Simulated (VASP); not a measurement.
# SiB (Pm-3m) in VASP: further runs

The runs below take SiB through relaxation of cell and atoms, with PBE.

All numbers are computed with VASP 6.6.1; they aren't measurements. Logs are shortened: lines on timing, memory, paths and dates and some standing lists are left out, and cuts for length are marked.

### Step 1. The structure

Symmetry: Pm-3m, No. 221, cubic system. The conventional cell has a = 2.791 Å, b = 2.791 Å, c = 2.791 Å, α = 90.00°, β = 90.00°, γ = 90.00°. Si (site symmetry m-3m) has 8 B at 2.42 Å as nearest neighbours. B (site symmetry m-3m) is surrounded by 8 Si at 2.42 Å.

The cell was built by a generator and needn't be a form met in nature.

### Step 2. Relaxation of cell and atoms, PBE

Contents of INCAR:

```
ALGO     = Fast           # electronic algorithm
EDIFF    = 1E-4           # SCF threshold, eV
EDIFFG   = -0.08          # ionic threshold
ENCUT    = 520            # plane-wave cutoff, eV
GGA      = PE             # functional
IBRION   = 2              # ionic algorithm
ISIF     = 3              # what is computed and relaxed
ISMEAR   = 0              # smearing method
KPAR     = 2            
LASPH    = True           # aspherical terms in the spheres
LCHARG   = False          # write CHGCAR
LREAL    = False          # projectors in reciprocal space
LWAVE    = False          # write WAVECAR
NELM     = 60             # most SCF steps
NSW      = 24             # ionic steps
PREC     = Normal         # precision mode
SIGMA    = 0.15           # smearing width, eV
```

Contents of KPOINTS:

```
k-points
0
Gamma
  7 7 7
```

Contents of POSCAR:

```
SiB
1.0
    2.7906917600      0.0000000000      0.0000000000
    0.0000000000      2.7906917600      0.0000000000
    0.0000000000      0.0000000000      2.7906917600
Si B
1 1
Direct
    0.0000000000      0.0000000000      0.0000000000
    0.5000000000      0.5000000000      0.5000000000
```

Potentials or basis: VASP PAW PBE potentials, release 64 (Si, B).

Started as:

```console
$ cat potpaw_PBE.64/Si/POTCAR potpaw_PBE.64/B/POTCAR > POTCAR
$ mpirun -np 2 vasp_std > vasp.out
```

OUTCAR:

```text
EDIFF = 1E-4
   EDIFFG = -0.08
   ENCUT = 520
   GGA = PE
   IBRION = 2
   ISIF = 3
   ISMEAR = 0
   LASPH = True
   LREAL = False
   NELM = 60
   NSW = 24
   PREC = Normal

 ion  position               nearest neighbor table
   1  0.000  0.000  0.000-   2 2.42   2 2.42   2 2.42   2 2.42   2 2.42   2 2.42   2 2.42   2 2.42

   2  0.500  0.500  0.500-   1 2.42   1 2.42   1 2.42   1 2.42   1 2.42   1 2.42   1 2.42   1 2.42

  LATTYP: Found a simple cubic cell.
 ALAT       =     2.7906917600

  Lattice vectors:

 A1 = (   2.7906917600,   0.0000000000,   0.0000000000)
 A2 = (   0.0000000000,   2.7906917600,   0.0000000000)
 A3 = (   0.0000000000,   0.0000000000,   2.7906917600)

Analysis of symmetry for initial positions (statically):
=====================================================================
 Subroutine PRICEL returns:
 Original cell was already a primitive cell.

 Routine SETGRP: Setting up the symmetry group for a
 simple cubic supercell.

 Subroutine GETGRP returns: Found 48 space group operations
 (whereof 48 operations were pure point group operations)
 out of a pool of 48 trial point group operations.

The static configuration has the point symmetry O_h .

Analysis of symmetry for dynamics (positions and initial velocities):
=====================================================================
 Subroutine PRICEL returns:
 Original cell was already a primitive cell.

 Routine SETGRP: Setting up the symmetry group for a
 simple cubic supercell.

 Subroutine GETGRP returns: Found 48 space group operations
 (whereof 48 operations were pure point group operations)
 out of a pool of 48 trial point group operations.

The dynamic configuration has the point symmetry O_h .

 Subroutine INISYM returns: Found 48 space group operations
 (whereof 48 operations are pure point group operations),
 and found     1 'primitive' translations

----------------------------------------------------------------------------------------

                                     Primitive cell

  volume of cell :      21.7338

  direct lattice vectors                    reciprocal lattice vectors
     2.790691760  0.000000000  0.000000000     0.358334093  0.000000000  0.000000000
     0.000000000  2.790691760  0.000000000     0.000000000  0.358334093  0.000000000
     0.000000000  0.000000000  2.790691760     0.000000000  0.000000000  0.358334093

  length of vectors
     2.790691760  2.790691760  2.790691760     0.358334093  0.358334093  0.358334093

  position of ions in fractional coordinates (direct lattice)
     0.000000000  0.000000000  0.000000000
     0.500000000  0.500000000  0.500000000

  ion indices of the primitive-cell ions
   primitive index   ion index
                 1           1
                 2           2

----------------------------------------------------------------------------------------

 KPOINTS: k-points

Automatic generation of k-mesh.
 Grid dimensions read from file:
 generate k-points for:    7    7    7

 Generating k-lattice:

  Cartesian coordinates                     Fractional coordinates (reciprocal lattice)
     0.051190585  0.000000000  0.000000000     0.142857143  0.000000000  0.000000000
     0.000000000  0.051190585  0.000000000     0.000000000  0.142857143  0.000000000
     0.000000000  0.000000000  0.051190585     0.000000000  0.000000000  0.142857143

  Length of vectors
     0.051190585  0.051190585  0.051190585

  Shift w.r.t. Gamma in fractional coordinates (k-lattice)
     0.000000000  0.000000000  0.000000000

 Subroutine IBZKPT returns following result:
 ===========================================

 Found     20 irreducible k-points:

 Following reciprocal coordinates:
            Coordinates               Weight
  0.000000  0.000000  0.000000      1.000000
  0.142857  0.000000  0.000000      6.000000
  0.285714  0.000000  0.000000      6.000000
  0.428571  0.000000  0.000000      6.000000
  0.142857  0.142857  0.000000     12.000000
  0.285714  0.142857  0.000000     24.000000
[... 12 lines left out ...]
  0.428571  0.428571  0.285714     24.000000
  0.428571  0.428571  0.428571      8.000000
   k-points           NKPTS =     20   k-points in BZ     NKDIM =     20   number of bands    NBANDS=      7
   number of dos      NEDOS =    301   number of ions     NIONS =      2
   total plane-waves  NPLWV =   4096
   dimension x,y,z NGX =    16 NGY =   16 NGZ =   16
   dimension x,y,z NGXF=    32 NGYF=   32 NGZF=   32
   ions per type =               1   1
   NGX,Y,Z   is equivalent  to a cutoff of   9.53,  9.53,  9.53 a.u.
   NGXF,Y,Z  is equivalent  to a cutoff of  19.06, 19.06, 19.06 a.u.
 SYSTEM =  unknown system
   PREC   = normal    normal or accurate (medium, high low for compatibility)
   ISTART =      0    job   : 0-new  1-cont  2-samecut
   ICHARG =      2    charge: 1-file 2-atom 10-const
   ISPIN  =      1    spin polarized calculation?
   LNONCOLLINEAR =      F non collinear calculations
   LSORBIT =      F    spin-orbit coupling
   LASPH  =      T    aspherical Exc in radial PAW
   ENCUT  =  520.0 eV  38.22 Ry    6.18 a.u.   5.19  5.19  5.19*2*pi/ulx,y,z
   NELM   =     60;   NELMIN=  2; NELMDL= -5     # of ELM steps
   EDIFF  = 0.1E-03   stopping-criterion for ELM
   LREAL  =      F    real-space projection
   EDIFFG = -.8E-01   stopping-criterion for IOM
   NSW    =     24    number of steps for IOM
   IBRION =      2    ionic relax: 0-MD 1-quasi-New 2-CG
   NFREE  =      1    steps in history (QN), initial steepest desc. (CG)
   ISIF   =      3    stress and relaxation
   ISYM   =      2    0-nonsym 1-usesym 2-fastsym
   POTIM  = 0.5000    time-step for ionic-motion
   TEBEG  =    0.0;   TEEND  =   0.0 temperature during run
   PSTRESS=    0.0 pullay stress
   NELECT =       7.0000    total number of electrons
   NUPDOWN=      -1.0000    fix difference up-down
   EMIN   =  10.00;   EMAX   =-10.00  energy-range for DOS
   EFERMI =   0.00;   METHOD = LEGACY
   ISMEAR =     0;   SIGMA  =   0.15  broadening in eV -4-tet -1-fermi 0-gaus
   EFERMI_NEDOS =   21; number of points for ismear=-14 and -15
   IALGO  =     68    algorithm
   IMIX   =      4    mixing-type and parameters
     AMIX     =   0.40;   BMIX     =  1.00
     AMIX_MAG =   1.60;   BMIX_MAG =  1.00
  volume/ion in A,a.u.               =      10.87        73.33
  Fermi-wavevector in a.u.,A,eV,Ry     =   1.122179  2.120612 17.133636  1.259287
  Thomas-Fermi vector in A             =   2.258838
   LORBIT       =      0    0 simple, 1 ext, 2 COOP (PROOUT), +10 PAW based schemes
   GGA     = PE    functional components
   LHFCALC =     F    Hartree Fock is set to
   AEXX    =    0.0000 exact exchange contribution
   IVDW    =     0    specifies the selected vdW correction
   LEPSILON=     F    determine dielectric tensor
   LRPA    =     F    only Hartree local field effects (RPA)
 conjugate gradient relaxation of ions
 non-spin polarized calculation
 RMM-DIIS sequential band-by-band and
 Gauss-broadening in eV      SIGMA  =   0.15
  energy-cutoff  :      520.00
  volume of cell :       21.73
 maximum number of plane-waves:       594
   NGX = 11   NGY = 11   NGZ = 11

--------------------------------------- Ionic step        1  -------------------------------------------

 number of electron       6.9999999 magnetization

 Free energy of the ion-electron system (eV)
  ---------------------------------------------------
  ext. energy  EPLUGINS =         0.00000000
  ---------------------------------------------------
  free energy    TOTEN  =        -9.66838577 eV

  energy without entropy =       -9.65739156  energy(sigma->0) =       -9.66288866

------------------------ aborting loop because EDIFF is reached ----------------------------------------

  FORCE on cell =-STRESS in cart. coord.  units (eV):
  Direction    XX          YY          ZZ          XY          YZ          ZX
  --------------------------------------------------------------------------------------
  -------------------------------------------------------------------------------------
  Total       -1.0570259     -1.0570259     -1.0570259     -0.0000000      0.0000000     -0.0000000
  in kB      -77.9220937    -77.9220937    -77.9220937     -0.0000000      0.0000000     -0.0000000
  external PRESSURE =     -77.9220937 kB  Pullay stress =       0.0000000 kB

 VOLUME and BASIS-vectors are now :
 -----------------------------------------------------------------------------
  energy-cutoff  :      520.00
  volume of cell :       21.73
      direct lattice vectors                 reciprocal lattice vectors
     2.790691760  0.000000000  0.000000000     0.358334093  0.000000000  0.000000000
     0.000000000  2.790691760  0.000000000     0.000000000  0.358334093  0.000000000
     0.000000000  0.000000000  2.790691760     0.000000000  0.000000000  0.358334093

 POSITION                                       TOTAL-FORCE (eV/Angst)
 -----------------------------------------------------------------------------------
      0.00000      0.00000      0.00000         0.000000      0.000000      0.000000
      1.39535      1.39535      1.39535         0.000000      0.000000      0.000000
 -----------------------------------------------------------------------------------
    total drift:                                0.000000      0.000000     -0.000000

  FREE ENERGIE OF THE ION-ELECTRON SYSTEM (eV)
  ---------------------------------------------------
  free  energy   TOTEN  =        -9.6683857669 eV

  energy  without entropy=       -9.6573915552  energy(sigma->0) =       -9.66288866

--------------------------------------- Ionic step        2  -------------------------------------------

 number of electron       7.0000002 magnetization

 E-fermi :  10.1041     XC(G=0): -11.8592

 val. band max:       10.0912416472   @ k =   0.4286   0.4286   0.2857
 cond. band min:      10.2673165316   @ k =   0.0000   0.0000   0.0000
 fundamental gap:      0.1760748844
 Fermi energy:        10.1041052083

 k-point     1 :       0.0000    0.0000    0.0000
  band No.  band energies     occupation
      1      -5.5515      2.00000
      2      10.2673      0.12386
      3      10.2673      0.12386
      4      10.2673      0.12386
      5      14.7207      0.00000
      6      14.7207      0.00000
      7      15.1317      0.00000

 k-point     2 :       0.1429    0.0000    0.0000
  band No.  band energies     occupation
      1      -5.1735      2.00000
      2       7.4328      2.00000
      3      10.5941      0.00000
      4      10.5941      0.00000
      5      15.0980      0.00000
      6      15.2904      0.00000
      7      17.9396      0.00000
[... 200 lines left out ...]
 POSITION                                       TOTAL-FORCE (eV/Angst)
 -----------------------------------------------------------------------------------
      0.00000      0.00000      0.00000        -0.000000     -0.000000      0.000000
      1.35977      1.35977      1.35977         0.000000      0.000000      0.000000
 -----------------------------------------------------------------------------------
    total drift:                                0.000000      0.000000     -0.000000

  FREE ENERGIE OF THE ION-ELECTRON SYSTEM (eV)
  ---------------------------------------------------
  free  energy   TOTEN  =        -9.7011242776 eV

  energy  without entropy=       -9.6892900837  energy(sigma->0) =       -9.69520718

--------------------------------------- Ionic step        3  -------------------------------------------

 number of electron       7.0000001 magnetization

 Free energy of the ion-electron system (eV)
  ---------------------------------------------------
  ext. energy  EPLUGINS =         0.00000000
  ---------------------------------------------------
  free energy    TOTEN  =        -9.70278155 eV

  energy without entropy =       -9.69117758  energy(sigma->0) =       -9.69697957

 E-fermi :   9.9210     XC(G=0): -11.8047

 val. band max:        9.9077428883   @ k =   0.4286   0.4286   0.2857
 cond. band min:      10.0910282788   @ k =   0.2857   0.2857   0.1429
 fundamental gap:      0.1832853905
 Fermi energy:         9.9210273293

 k-point     1 :       0.0000    0.0000    0.0000
  band No.  band energies     occupation
      1      -5.5899      2.00000
      2      10.0972      0.09675
      3      10.0972      0.09675
      4      10.0972      0.09675
      5      14.5718      0.00000
      6      14.5718      0.00000
      7      14.7808      0.00000

 k-point     2 :       0.1429    0.0000    0.0000
  band No.  band energies     occupation
      1      -5.2150      2.00000
      2       7.2893      2.00000
      3      10.4215      0.00000
      4      10.4215      0.00000
      5      14.9456      0.00000
      6      14.9861      0.00000
      7      17.7119      0.00000
[... 200 lines left out ...]
 POSITION                                       TOTAL-FORCE (eV/Angst)
 -----------------------------------------------------------------------------------
      0.00000      0.00000      0.00000        -0.000000     -0.000000      0.000000
      1.36586      1.36586      1.36586         0.000000      0.000000      0.000000
 -----------------------------------------------------------------------------------
    total drift:                                0.000000      0.000000      0.000000

  FREE ENERGIE OF THE ION-ELECTRON SYSTEM (eV)
  ---------------------------------------------------
  free  energy   TOTEN  =        -9.7027815543 eV

  energy  without entropy=       -9.6911775799  energy(sigma->0) =       -9.69697957

 reached required accuracy - stopping structural energy minimisation
```

Wall time 1.4 s (2 MPI ranks of Intel Xeon 6975P-C (Granite Rapids), shared host); peak memory 0.1 GiB.

Results:

* Free energy: -9.7028 eV
* Relaxed volume: 10.19 Å³/atom
* Relaxed cell: a = 2.732 Å, b = 2.732 Å, c = 2.732 Å, α = 90.00°, β = 90.00°, γ = 90.00°
* Space group after relaxing (to 0.05 Å): Pm-3m (No. 221)
* Energy gained by relaxing: 17.2 meV/atom
* Ionic steps: 3
* Pressure after relaxing: 0.1 GPa

Step by step:
```
step  energy change (eV)  largest force (eV/Å)  pressure (GPa)  volume (Å³)
   1              0.0000                0.0000           -7.79        21.73
   2             -0.0327                0.0000            1.89        20.11
   3             -0.0344                0.0000            0.05        20.39
```

Final structure:
```yaml
crystal:
  lattice:
    - [2.73173, 0.00000, 0.00000]
    - [0.00000, 2.73173, 0.00000]
    - [0.00000, 0.00000, 2.73173]
  atoms:
    - { symbol: Si, position: [0.00000, 0.00000, 0.00000] }
    - { symbol: B, position: [0.50000, 0.50000, 0.50000] }
```

Caveat: the bands computed are all filled at some k points, so no gap is given; the relaxation stopped at a loose force limit of 0.08 eV/Å, so its end isn't a converged minimum.

### Step 3. Relaxation of cell and atoms, PBE

This run uses another cell than the first one, of 12.25 Å³/atom, 1.127 times its volume.

INCAR is that of step 2.

Contents of KPOINTS:

```
k-points
0
Gamma
  8 8 6
```

Contents of POSCAR:

```
SiB
1.0
    2.6987950000      0.0000000000      0.0000000000
    0.0000000000      2.6987950000      0.0000000000
    0.0000000000      0.0000000000      3.3629405100
Si B
1 1
Direct
    0.5000000000      0.5000000000      0.5000000000
    0.0000000000      0.0000000000      0.0000000000
```

Potentials or basis: VASP PAW PBE potentials, release 64 (Si, B).

Started as:

```console
$ cat potpaw_PBE.64/Si/POTCAR potpaw_PBE.64/B/POTCAR > POTCAR
$ mpirun -np 2 vasp_std > vasp.out
```

Wall time 3 s (2 MPI ranks of Intel Xeon 6975P-C (Granite Rapids), shared host); peak memory 0.11 GiB.

It converged, with:

| Item | Value |
| --- | --- |
| Free energy | -9.8200 eV |
| Relaxed volume | 9.79 Å³/atom |
| Relaxed cell | a = 2.537 Å, b = 2.537 Å, c = 3.044 Å, α = 90.00°, β = 90.00°, γ = 90.00° |
| Space group after relaxing (to 0.05 Å) | P4/mmm (No. 123) |
| Energy gained by relaxing | 183.8 meV/atom |
| Ionic steps | 5 |
| Pressure after relaxing | 0.5 GPa |
| Band gap on the k mesh | none (metal or under the smearing width) |

Stress tensor (GPa, compression positive):
```
0.50 0.00 0.00
0.00 0.50 0.00
0.00 0.00 0.64
```

The path:
| step | energy change (eV) | largest force (eV/Å) | pressure (GPa) | volume (Å³) |
| --- | --- | --- | --- | --- |
| 1 | 0.0000 | 0.0000 | -18.75 | 24.49 |
| 2 | -0.3633 | 0.0000 | -0.78 | 19.75 |
| 3 | -0.3640 | 0.0000 | 0.46 | 19.58 |
| 4 | -0.3666 | 0.0000 | 0.55 | 19.59 |
| 5 | -0.3676 | 0.0000 | 0.54 | 19.58 |

Final structure:
```cif
data_structure
_symmetry_space_group_name_H-M 'P 1'
_symmetry_Int_Tables_number 1
_cell_length_a 2.5366
_cell_length_b 2.5366
_cell_length_c 3.0436
_cell_angle_alpha 90.000
_cell_angle_beta 90.000
_cell_angle_gamma 90.000
_cell_volume 19.58
loop_
_atom_site_label
_atom_site_type_symbol
_atom_site_fract_x
_atom_site_fract_y
_atom_site_fract_z
_atom_site_occupancy
Si1 Si 0.50000 0.50000 0.50000 1
B1 B 0.00000 0.00000 0.00000 1
```

Levels at points of the mesh, in eV from the Fermi level:
| k point | band 1 | band 2 | band 3 | band 4 | band 5 | band 6 | band 7 |
| --- | --- | --- | --- | --- | --- | --- | --- |
| (0.00, 0.00, 0.00) | -16.09 | -3.43 | 0.40 | 2.14 | 2.14 | 5.76 | 8.28 |
| (0.50, 0.00, 0.00) | -10.95 | -10.70 | 0.38 | 3.47 | 4.39 | 4.99 | 5.21 |
| (0.50, 0.50, 0.00) | -6.62 | -6.62 | -4.99 | -3.93 | 3.52 | 6.94 | 6.94 |
| (0.00, 0.00, 0.50) | -12.87 | -11.97 | 4.01 | 4.01 | 7.92 | 7.92 | 8.86 |
| (0.50, 0.00, 0.50) | -7.94 | -7.48 | -6.71 | -6.67 | 6.30 | 10.47 | 11.94 |
| (0.50, 0.50, 0.50) | -3.36 | -3.36 | -2.83 | -2.42 | -2.42 | -1.39 | 0.11 |

Caveat: the volume moved by over 15 % at a fixed basis, so the end points are rough; the relaxation stopped at a loose force limit of 0.08 eV/Å, so its end isn't a converged minimum.

A second look at the settings:

There is a warning in the output of one of the VASP runs behind these results (SiB, PBE, 7×7×7 mesh):

```
Your highest band is occupied at some k-points! Unless you are
performing a calculation for an insulator or semiconductor, without
unoccupied bands, you have included TOO FEW BANDS!! Please increase
the parameter NBANDS in file INCAR to ensure that the highest band
is unoccupied at all k-points. It is always recommended to include
a few unoccupied bands to accelerate the convergence of
molecular-dynamics runs (even for insulators or semiconductors),
since the presence of unoccupied bands improves wavefunction
prediction and helps to suppress 'band-crossings'.
```

With 7 bands the highest one wasn't always empty. A run without an empty band can't tell whether further states should be occupied, and if they should, its results are off.

The run was repeated with this line in the INCAR, all else as before:

```
NBANDS = 13
```

The warning no longer appears.

|  | first run | second run |
| --- | --- | --- |
| energy per atom, σ → 0 (eV) | -4.8485 | -4.8485 |
| relaxed volume per atom (Å³) | 10.19 | 10.19 |
| relaxed length of the first cell vector (Å) | 2.732 | 2.732 |

Here the values hardly move, which could only be known by checking.

Both runs used VASP 6.6.1, the later one in a build with local bug fixes. The second took 2.8 s on one core of an Intel Xeon 6975P-C, on a shared host.
